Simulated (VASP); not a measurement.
# AlOs in VASP: notebook

AlOs is run at these levels: LDA; tasks: single point.

All numbers are computed with VASP 6.6.1; they aren't measurements. Logs are shortened: lines on timing, memory, paths and dates and some standing lists are left out, and cuts for length are marked.

## 1. The cell of the first run

The cell holds a slab with vacuum, 4 atoms: a = 2.998 Å, b = 2.998 Å, c = 10.497 Å, α = 90.00°, β = 90.00°, γ = 90.00°.

## 2. Single point, LDA

The input, INCAR:

```
SYSTEM = AlOs
  ALGO = Normal
  DIPOL = 0.5 0.5 0.500
  EDIFF = 1E-6
  ENCUT = 520
  GGA = CA
  GGA_COMPAT = .False.
  IDIPOL = 3
  ISIF = 2
  ISMEAR = 1
  LASPH = .True.
  LCHARG = .False.
  LDIPOL = .True.
  LREAL = .False.
  LWAVE = .False.
  NBANDS = 19
  NELM = 120
  NELMDL = -8
  PREC = Accurate
  SIGMA = 0.2
```

The input, KPOINTS:

```
k-points
0
Gamma
  6 6 1
  0 0 0
```

The input, POSCAR:

```
AlOs
1.0
    2.9979119800      0.0000000000      0.0000000000
    0.0000000000      2.9979119800      0.0000000000
    0.0000000000      0.0000000000     10.4968679700
Al Os
2 2
Direct
    0.0000000000      0.0000000000      0.2857995364
    0.0000000000      0.0000000000      0.5714001545
    0.5000000000      0.5000000000      0.4285998455
    0.5000000000      0.5000000000      0.7142004636
```

Potentials or basis: VASP PAW LDA potentials, release 64 (Al, Os).

On the command line:

```bash
$ cat potpaw_LDA.64/Al/POTCAR potpaw_LDA.64/Os/POTCAR > POTCAR
$ mpirun -np 1 vasp_std > vasp.out
```

OUTCAR:

```text
SYSTEM = AlOs
   EDIFF = 1E-6
   ENCUT = 520
   GGA = CA
   ISIF = 2
   ISMEAR = 1
   LASPH = .True.
   LREAL = .False.
   NELM = 120
   NELMDL = -8
   PREC = Accurate

 ion  position               nearest neighbor table
   1  0.000  0.000  0.286-   3 2.60   3 2.60   3 2.60   3 2.60   2 3.00
   2  0.000  0.000  0.571-   3 2.60   3 2.60   3 2.60   3 2.60   4 2.60   4 2.60   4 2.60   4 2.60
                             1 3.00
   3  0.500  0.500  0.429-   2 2.60   2 2.60   2 2.60   2 2.60   1 2.60   1 2.60   1 2.60   1 2.60
                             4 3.00
   4  0.500  0.500  0.714-   2 2.60   2 2.60   2 2.60   2 2.60   3 3.00

  LATTYP: Found a simple tetragonal cell.
 ALAT       =     2.9979119800
 C/A-ratio  =     3.5013929829

  Lattice vectors:

 A1 = (   2.9979119800,   0.0000000000,   0.0000000000)
 A2 = (   0.0000000000,   2.9979119800,   0.0000000000)
 A3 = (   0.0000000000,   0.0000000000,  10.4968679700)

Analysis of symmetry for initial positions (statically):
=====================================================================
 Subroutine PRICEL returns:
 Original cell was already a primitive cell.

 Routine SETGRP: Setting up the symmetry group for a
 simple tetragonal supercell.

 Subroutine GETGRP returns: Found  8 space group operations
 (whereof  8 operations were pure point group operations)
 out of a pool of 16 trial point group operations.

The static configuration has the point symmetry C_4v.

Analysis of symmetry for dynamics (positions and initial velocities):
=====================================================================
 Subroutine PRICEL returns:
 Original cell was already a primitive cell.

 Routine SETGRP: Setting up the symmetry group for a
 simple tetragonal supercell.

 Subroutine GETGRP returns: Found  8 space group operations
 (whereof  8 operations were pure point group operations)
 out of a pool of 16 trial point group operations.

The dynamic configuration has the point symmetry C_4v.

 Subroutine INISYM returns: Found  8 space group operations
 (whereof  8 operations are pure point group operations),
 and found     1 'primitive' translations

----------------------------------------------------------------------------------------

                                     Primitive cell

  volume of cell :      94.3404

  direct lattice vectors                    reciprocal lattice vectors
[... 82 lines left out ...]
   ISIF   =      2    stress and relaxation
   ISYM   =      2    0-nonsym 1-usesym 2-fastsym
   POTIM  = 0.5000    time-step for ionic-motion
   TEBEG  =    0.0;   TEEND  =   0.0 temperature during run
   PSTRESS=    0.0 pullay stress
   NELECT =      22.0000    total number of electrons
   NUPDOWN=      -1.0000    fix difference up-down
   EMIN   =  10.00;   EMAX   =-10.00  energy-range for DOS
   EFERMI =   0.00;   METHOD = LEGACY
   ISMEAR =     1;   SIGMA  =   0.20  broadening in eV -4-tet -1-fermi 0-gaus
   EFERMI_NEDOS =   21; number of points for ismear=-14 and -15
   IALGO  =     38    algorithm
   IMIX   =      4    mixing-type and parameters
     AMIX     =   0.40;   BMIX     =  1.00
     AMIX_MAG =   1.60;   BMIX_MAG =  1.00
  volume/ion in A,a.u.               =      23.59       159.16
  Fermi-wavevector in a.u.,A,eV,Ry     =   1.007666  1.904212 13.815227  1.015391
  Thomas-Fermi vector in A             =   2.140485
   LORBIT       =      0    0 simple, 1 ext, 2 COOP (PROOUT), +10 PAW based schemes
   GGA     = CA    functional components
   LHFCALC =     F    Hartree Fock is set to
   AEXX    =    0.0000 exact exchange contribution
   IVDW    =     0    specifies the selected vdW correction
   LEPSILON=     F    determine dielectric tensor
   LRPA    =     F    only Hartree local field effects (RPA)
 non-spin polarized calculation
 Methfessel and Paxton  Order N= 1 SIGMA  =   0.20
  energy-cutoff  :      520.00
  volume of cell :       94.34
 maximum number of plane-waves:      2559
 NGX is ok and might be reduce to    24
   NGX = 11   NGY = 11   NGZ = 39

 dipolmoment           0.000000      0.000000     -0.043560 electrons x Angstroem

 number of electron      22.0000001 magnetization

 dipolmoment           0.000000      0.000000      0.092340 electrons x Angstroem

 Free energy of the ion-electron system (eV)
  ---------------------------------------------------
  ext. energy  EPLUGINS =         0.00000000
  ---------------------------------------------------
  free energy    TOTEN  =       -31.06910891 eV

  energy without entropy =      -31.06448511  energy(sigma->0) =      -31.06756765

 E-fermi :   3.4421     XC(G=0):  -9.1910

 val. band max:        3.4395754619   @ k =   0.1667   0.0000   0.0000
 cond. band min:       3.5249081231   @ k =   0.5000   0.3333   0.0000
 fundamental gap:      0.0853326612
 Fermi energy:         3.4421371523

 k-point     1 :       0.0000    0.0000    0.0000
  band No.  band energies     occupation
      1      -6.6392      2.00000
      2      -4.1859      2.00000
      3      -1.8805      2.00000
      4      -0.4644      2.00000
      5      -0.2350      2.00000
      6       0.4732      2.00000
[... 197 lines left out ...]
      6       0.8559      2.00000
[... 11 lines left out ...]
     18       8.1293      0.00000
     19       8.3964      0.00000

------------------------ aborting loop because EDIFF is reached ----------------------------------------

 vacuum level on the upper side and lower side of the slab       (xc-potential included)        -1.839        -3.653

  FORCE on cell =-STRESS in cart. coord.  units (eV):
  Direction    XX          YY          ZZ          XY          YZ          ZX
  --------------------------------------------------------------------------------------
  -------------------------------------------------------------------------------------
  Total       -6.6480665     -6.6480665     -5.5706174      0.0000000      0.0000000      0.0000000
  in kB     -112.9037710   -112.9037710    -94.6055076      0.0000000      0.0000000      0.0000000
  external PRESSURE =    -106.8043499 kB  Pullay stress =       0.0000000 kB

 VOLUME and BASIS-vectors are now :
 -----------------------------------------------------------------------------
  energy-cutoff  :      520.00
  volume of cell :       94.34
      direct lattice vectors                 reciprocal lattice vectors
     2.997911980  0.000000000  0.000000000     0.333565497  0.000000000  0.000000000
     0.000000000  2.997911980  0.000000000     0.000000000  0.333565497  0.000000000
     0.000000000  0.000000000 10.496867970     0.000000000  0.000000000  0.095266512

 POSITION                                       TOTAL-FORCE (eV/Angst)
 -----------------------------------------------------------------------------------
      0.00000      0.00000      3.00000         0.000000      0.000000      1.562643
      0.00000      0.00000      5.99791         0.000000      0.000000      0.612115
      1.49896      1.49896      4.49896        -0.000000      0.000000     -0.917956
      1.49896      1.49896      7.49687         0.000000      0.000000     -1.256802
 -----------------------------------------------------------------------------------
    total drift:                                0.000000     -0.000000      0.046347

  FREE ENERGIE OF THE ION-ELECTRON SYSTEM (eV)
  ---------------------------------------------------
  free  energy   TOTEN  =       -31.0691089122 eV

  energy  without entropy=      -31.0644851112  energy(sigma->0) =      -31.06756765

 vacuum level on the upper side and lower side of the slab         6.175         4.267
```

OSZICAR:

```text
N       E                     dE             d eps       ncg     rms          rms(c)
DAV:   1     0.987448335539E+02    0.98745E+02   -0.89150E+03   380   0.972E+02
DAV:   2    -0.254916749904E+02   -0.12424E+03   -0.11523E+03   442   0.259E+02
DAV:   3    -0.342846192087E+02   -0.87929E+01   -0.85277E+01   506   0.578E+01
[... 14 lines left out ...]
DAV:  18    -0.310691248776E+02    0.17779E-03   -0.21781E-03   467   0.207E-01    0.494E-02
DAV:  19    -0.310691420646E+02   -0.17187E-04   -0.81109E-04   488   0.130E-01    0.292E-02
DAV:  20    -0.310691067692E+02    0.35295E-04   -0.13915E-04   455   0.505E-02    0.829E-03
DAV:  21    -0.310691096004E+02   -0.28312E-05   -0.78416E-06   457   0.196E-02    0.114E-02
DAV:  22    -0.310691089122E+02    0.68819E-06   -0.21966E-06   356   0.815E-03
   1 F= -.31069109E+02 E0= -.31067568E+02  d E =-.462380E-02
```

Wall time 60 s (1 thread of Intel Xeon 8259CL, shared host); peak memory 0.15 GiB.

What came out:

```yaml
Free_energy: -31.0691 eV
Largest_force: 1.563 eV/Å
Band_gap_on_the_k_mesh: zero (bands 11 and 12 overlap by 1.53 eV)
```

Forces on the atoms (eV/Å):
```
Al   0.000  0.000  1.563
Al   0.000  0.000  0.612
Os   0.000  0.000 -0.918
Os   0.000  0.000 -1.257
```

Caveat: spin-orbit coupling is left out, which moves the levels of the heavy elements.

## 3. Single point, LDA

This run uses another cell than the first one.

The input, INCAR:

```
SYSTEM = AlOs
PREC = Accurate ; ENCUT = 520
EDIFF = 1E-6 ; ISMEAR = 1
SIGMA = 0.2 ; LREAL = .FALSE.
LASPH = .TRUE. ; NELM = 120
ALGO = Normal ; ISIF = 2
LWAVE = .FALSE. ; LCHARG = .FALSE.
LDIPOL = .TRUE. ; IDIPOL = 3
DIPOL = 0.5 0.5 0.500 ; NBANDS = 19
GGA_COMPAT = .FALSE. ; NELMDL = -8
```

The input, KPOINTS:

```
regular mesh
0
G
  6 6 1
  0 0 0
```

The input, POSCAR:

```
AlOs
1.0
    2.9979119800      0.0000000000      0.0000000000
    0.0000000000      2.9979119800      0.0000000000
    0.0000000000      0.0000000000     12.4968679700
Al Os
2 2
Direct
    0.0000000000      0.0000000000      0.3200802001
    0.0000000000      0.0000000000      0.5599732666
    0.5000000000      0.5000000000      0.4400267334
    0.5000000000      0.5000000000      0.6799197999
```

Potentials or basis: VASP PAW LDA potentials, release 64 (Al, Os).

On the command line:

```bash
$ cat potpaw_LDA.64/Al/POTCAR potpaw_LDA.64/Os/POTCAR > POTCAR
$ mpirun -np 1 vasp_std > vasp.out
```

Run time: 80 s. Hardware: 1 thread of Intel Xeon 8259CL, shared host; peak memory 0.16 GiB.

Results (log left out):

```
Free energy            : -31.0509 eV
Largest force          : 1.615 eV/Å
Band gap on the k mesh : zero (bands 11 and 12 overlap by 1.50 eV)
```

Forces in eV/Å, atoms in the order of the input:
```
Al   0.000  0.000  1.615
Al   0.000  0.000  0.645
Os   0.000  0.000 -0.937
Os   0.000  0.000 -1.322
```

Levels at points of the mesh, in eV from the Fermi level:
| k point | band 9 | band 10 | band 11 | band 12 | band 13 | band 14 |
| --- | --- | --- | --- | --- | --- | --- |
| (0.00, 0.00, 0.00) | -0.35 | -0.04 | 0.10 | 0.10 | 0.50 | 1.10 |
| (0.50, 0.00, 0.00) | -0.79 | -0.67 | -0.17 | 0.15 | 0.45 | 1.19 |
| (0.50, 0.50, 0.00) | 0.12 | 0.19 | 1.28 | 2.12 | 2.47 | 3.54 |

Caveat: spin-orbit coupling is left out, which moves the levels of the heavy elements.

## 4. Single point, LDA

This run uses another cell than the first one.

The input, INCAR:

```
SYSTEM = AlOs
  PREC = Accurate
  ENCUT = 520
  EDIFF = 1E-6
  ISMEAR = 1
  SIGMA = 0.2
  LREAL = .FALSE.
  LASPH = .TRUE.
  NELM = 120
  ALGO = Normal
  ISIF = 2
  LWAVE = .FALSE.
  LCHARG = .TRUE.
  LDIPOL = .TRUE.
  IDIPOL = 3
  DIPOL = 0.5 0.5 0.500
  LELF = .TRUE.
  LVHAR = .TRUE.
  LVACPOTAV = .TRUE.
  NBANDS = 19
  GGA_COMPAT = .FALSE.
  NELMDL = -8
```

The input, KPOINTS:

```
Automatic mesh
0
G
  6 6 1
  0 0 0
```

The input, POSCAR:

```
AlOs
1.0
    2.9979119800      0.0000000000      0.0000000000
    0.0000000000      2.9979119800      0.0000000000
    0.0000000000      0.0000000000     14.4968679700
Al Os
2 2
Direct
    0.0000000000      0.0000000000      0.3449020858
    0.0000000000      0.0000000000      0.5516993047
    0.5000000000      0.5000000000      0.4483006953
    0.5000000000      0.5000000000      0.6550979142
```

Potentials or basis: VASP PAW LDA potentials, release 64 (Al, Os).

On the command line:

```bash
$ cat potpaw_LDA.64/Al/POTCAR potpaw_LDA.64/Os/POTCAR > POTCAR
$ mpirun -np 1 vasp_std > vasp.out
```

OUTCAR:

```text
SYSTEM = AlOs
   PREC = Accurate
   ENCUT = 520
   EDIFF = 1E-6
   ISMEAR = 1
   LREAL = .FALSE.
   LASPH = .TRUE.
   NELM = 120
   ISIF = 2
   NELMDL = -8

 ion  position               nearest neighbor table
   1  0.000  0.000  0.345-   3 2.60   3 2.60   3 2.60   3 2.60   2 3.00
   2  0.000  0.000  0.552-   3 2.60   3 2.60   3 2.60   3 2.60   4 2.60   4 2.60   4 2.60   4 2.60
                             1 3.00
   3  0.500  0.500  0.448-   2 2.60   2 2.60   2 2.60   2 2.60   1 2.60   1 2.60   1 2.60   1 2.60
                             4 3.00
   4  0.500  0.500  0.655-   2 2.60   2 2.60   2 2.60   2 2.60   3 3.00

  LATTYP: Found a simple tetragonal cell.
 ALAT       =     2.9979119800
 C/A-ratio  =     4.8356549714

  Lattice vectors:

 A1 = (   2.9979119800,   0.0000000000,   0.0000000000)
 A2 = (   0.0000000000,   2.9979119800,   0.0000000000)
 A3 = (   0.0000000000,   0.0000000000,  14.4968679700)

Analysis of symmetry for initial positions (statically):
=====================================================================
 Subroutine PRICEL returns:
 Original cell was already a primitive cell.

 Routine SETGRP: Setting up the symmetry group for a
 simple tetragonal supercell.

 Subroutine GETGRP returns: Found  8 space group operations
 (whereof  8 operations were pure point group operations)
 out of a pool of 16 trial point group operations.

The static configuration has the point symmetry C_4v.

Analysis of symmetry for dynamics (positions and initial velocities):
=====================================================================
 Subroutine PRICEL returns:
 Original cell was already a primitive cell.

 Routine SETGRP: Setting up the symmetry group for a
 simple tetragonal supercell.

 Subroutine GETGRP returns: Found  8 space group operations
 (whereof  8 operations were pure point group operations)
 out of a pool of 16 trial point group operations.

The dynamic configuration has the point symmetry C_4v.

 Subroutine INISYM returns: Found  8 space group operations
[... 111 lines left out ...]
   GGA     = CA    functional components
   LHFCALC =     F    Hartree Fock is set to
   AEXX    =    0.0000 exact exchange contribution
   IVDW    =     0    specifies the selected vdW correction
   LEPSILON=     F    determine dielectric tensor
   LRPA    =     F    only Hartree local field effects (RPA)
 non-spin polarized calculation
 Methfessel and Paxton  Order N= 1 SIGMA  =   0.20
  energy-cutoff  :      520.00
  volume of cell :      130.29
 maximum number of plane-waves:      3525
 NGX is ok and might be reduce to    24
   NGX = 11   NGY = 11   NGZ = 53

 dipolmoment           0.000000      0.000000     -0.023896 electrons x Angstroem

 number of electron      22.0000001 magnetization

 dipolmoment           0.000000      0.000000      0.083605 electrons x Angstroem

 Free energy of the ion-electron system (eV)
  ---------------------------------------------------
  ext. energy  EPLUGINS =         0.00000000
  ---------------------------------------------------
  free energy    TOTEN  =       -31.05035917 eV

  energy without entropy =      -31.04876707  energy(sigma->0) =      -31.04982847

 E-fermi :   1.3293     XC(G=0):  -6.9111

 val. band max:        1.3035741419   @ k =   0.3333   0.3333   0.0000
 cond. band min:       1.4087724181   @ k =   0.5000   0.3333   0.0000
 fundamental gap:      0.1051982762
 Fermi energy:         1.3293054855

 k-point     1 :       0.0000    0.0000    0.0000
  band No.  band energies     occupation
      1      -8.7631      2.00000
      2      -6.3140      2.00000
      3      -4.0031      2.00000
      4      -2.5871      2.00000
      5      -2.3622      2.00000
      6      -1.6366      2.00000
[... 197 lines left out ...]
      6      -1.2701      2.00000
[... 11 lines left out ...]
     18       6.2885      0.00000
     19       6.2885      0.00000

------------------------ aborting loop because EDIFF is reached ----------------------------------------

  FORCE on cell =-STRESS in cart. coord.  units (eV):
  Direction    XX          YY          ZZ          XY          YZ          ZX
  --------------------------------------------------------------------------------------
  -------------------------------------------------------------------------------------
  Total       -6.5692997     -6.5692997     -5.4804036      0.0000000      0.0000000      0.0000000
  in kB      -80.7825794    -80.7825794    -67.3924404      0.0000000      0.0000000      0.0000000
  external PRESSURE =     -76.3191997 kB  Pullay stress =       0.0000000 kB

 VOLUME and BASIS-vectors are now :
 -----------------------------------------------------------------------------
  energy-cutoff  :      520.00
  volume of cell :      130.29
      direct lattice vectors                 reciprocal lattice vectors
     2.997911980  0.000000000  0.000000000     0.333565497  0.000000000  0.000000000
     0.000000000  2.997911980  0.000000000     0.000000000  0.333565497  0.000000000
     0.000000000  0.000000000 14.496867970     0.000000000  0.000000000  0.068980417

 POSITION                                       TOTAL-FORCE (eV/Angst)
 -----------------------------------------------------------------------------------
      0.00000      0.00000      5.00000         0.000000      0.000000      1.621059
      0.00000      0.00000      7.99791         0.000000      0.000000      0.647785
      1.49896      1.49896      6.49896         0.000000      0.000000     -0.941581
      1.49896      1.49896      9.49687        -0.000000     -0.000000     -1.327264
 -----------------------------------------------------------------------------------
    total drift:                                0.000000      0.000000      0.000079

  FREE ENERGIE OF THE ION-ELECTRON SYSTEM (eV)
  ---------------------------------------------------
  free  energy   TOTEN  =       -31.0503591675 eV

  energy  without entropy=      -31.0487670698  energy(sigma->0) =      -31.04982847

 vacuum level on the upper side and lower side of the slab         6.530         4.833
```

OSZICAR:

```text
N       E                     dE             d eps       ncg     rms          rms(c)
DAV:   1     0.105711536357E+03    0.10571E+03   -0.85227E+03   380   0.934E+02
DAV:   2    -0.246049437507E+02   -0.13032E+03   -0.12132E+03   477   0.246E+02
DAV:   3    -0.341629508192E+02   -0.95580E+01   -0.93206E+01   489   0.572E+01
[... 18 lines left out ...]
DAV:  22    -0.310503112570E+02   -0.10939E-03   -0.40840E-05   482   0.286E-02    0.816E-03
DAV:  23    -0.310503362050E+02   -0.24948E-04   -0.64988E-06   443   0.158E-02    0.709E-03
DAV:  24    -0.310503406075E+02   -0.44024E-05   -0.10969E-06   376   0.521E-03    0.369E-03
DAV:  25    -0.310503588002E+02   -0.18193E-04   -0.53564E-06   361   0.756E-03    0.255E-03
DAV:  26    -0.310503591675E+02   -0.36731E-06   -0.19346E-07   337   0.323E-03
   1 F= -.31050359E+02 E0= -.31049828E+02  d E =-.159210E-02
```

Run time: 1.7 min. Hardware: 1 thread of Intel Xeon 8259CL, shared host; peak memory 0.17 GiB.

What came out:

```
Free energy            : -31.0504 eV
Largest force          : 1.621 eV/Å
Band gap on the k mesh : zero (bands 11 and 12 overlap by 1.50 eV)
```

Forces in eV/Å, atoms in the order of the input:
```
Al   0.000  0.000  1.621
Al   0.000  0.000  0.648
Os   0.000  0.000 -0.942
Os   0.000  0.000 -1.327
```

Caveat: spin-orbit coupling is left out, which moves the levels of the heavy elements.

## 5. Summary

```csv
cell,gap on the mesh (eV),largest force (eV/Å)
"a = 2.998, b = 2.998, c = 10.497 Å, 4 atoms",none,1.56
"a = 2.998, b = 2.998, c = 12.497 Å, 4 atoms",none,1.61
"a = 2.998, b = 2.998, c = 14.497 Å, 4 atoms",none,1.62
```

Alike in all rows: task single point; level LDA; potentials or basis VASP PAW LDA potentials, release 64 (Al, Os); no spin polarisation; k mesh 6 × 6 × 1; cutoff (eV) 520; smearing methfessel-paxton 0.2 eV.

Caveats: spin-orbit coupling is left out, which moves the levels of the heavy elements.

Total energies depend on the potentials used, so only differences within one code and one set of settings carry meaning.

The gap in the log of VASP goes by the Fermi energy; the results here count the filled bands.

A second look at the settings:

The output of one of the VASP runs behind these results (AlOs, LDA, 6×6×1 mesh) holds a warning:

```
The minimum charge density times volume of the cell along the axis
of the dipole correction is larger 1E-1, which could mean that your
workfunction is not accurate as there is no field free region in
your cell. Please consider either increasing the size of your cell
along the dipole correction (vacuum dimension) or perhaps
increasing the precision of your calculation.
```

The vacuum is too thin. The density hasn't died away where the dipole correction puts its step in the potential, so the correction isn't reliable.

The run was repeated with 8 Å more vacuum around the slab, and nothing else changed.

The warning no longer appears.

|  | first run | second run |
| --- | --- | --- |
| dipole moment along the normal (e·Å) | 0.092 | 0.083 |
| energy per atom, σ → 0 (eV) | -7.7669 | -7.7625 |
| largest force on an atom (eV/Å) | 1.563 | 1.622 |

With the change the energy per atom rises by 0.0044 eV and the largest force rises by 0.059 eV/Å. As far as this setting goes, the second run's values are the better ones. The other settings are as before, and weren't tested. The second run is a new one, and none of those above.

Both runs used VASP 6.6.1, the later one in a build with local bug fixes that don't change this comparison. The second took 44 s on one core of an Intel Xeon 6975P-C, on a shared host.
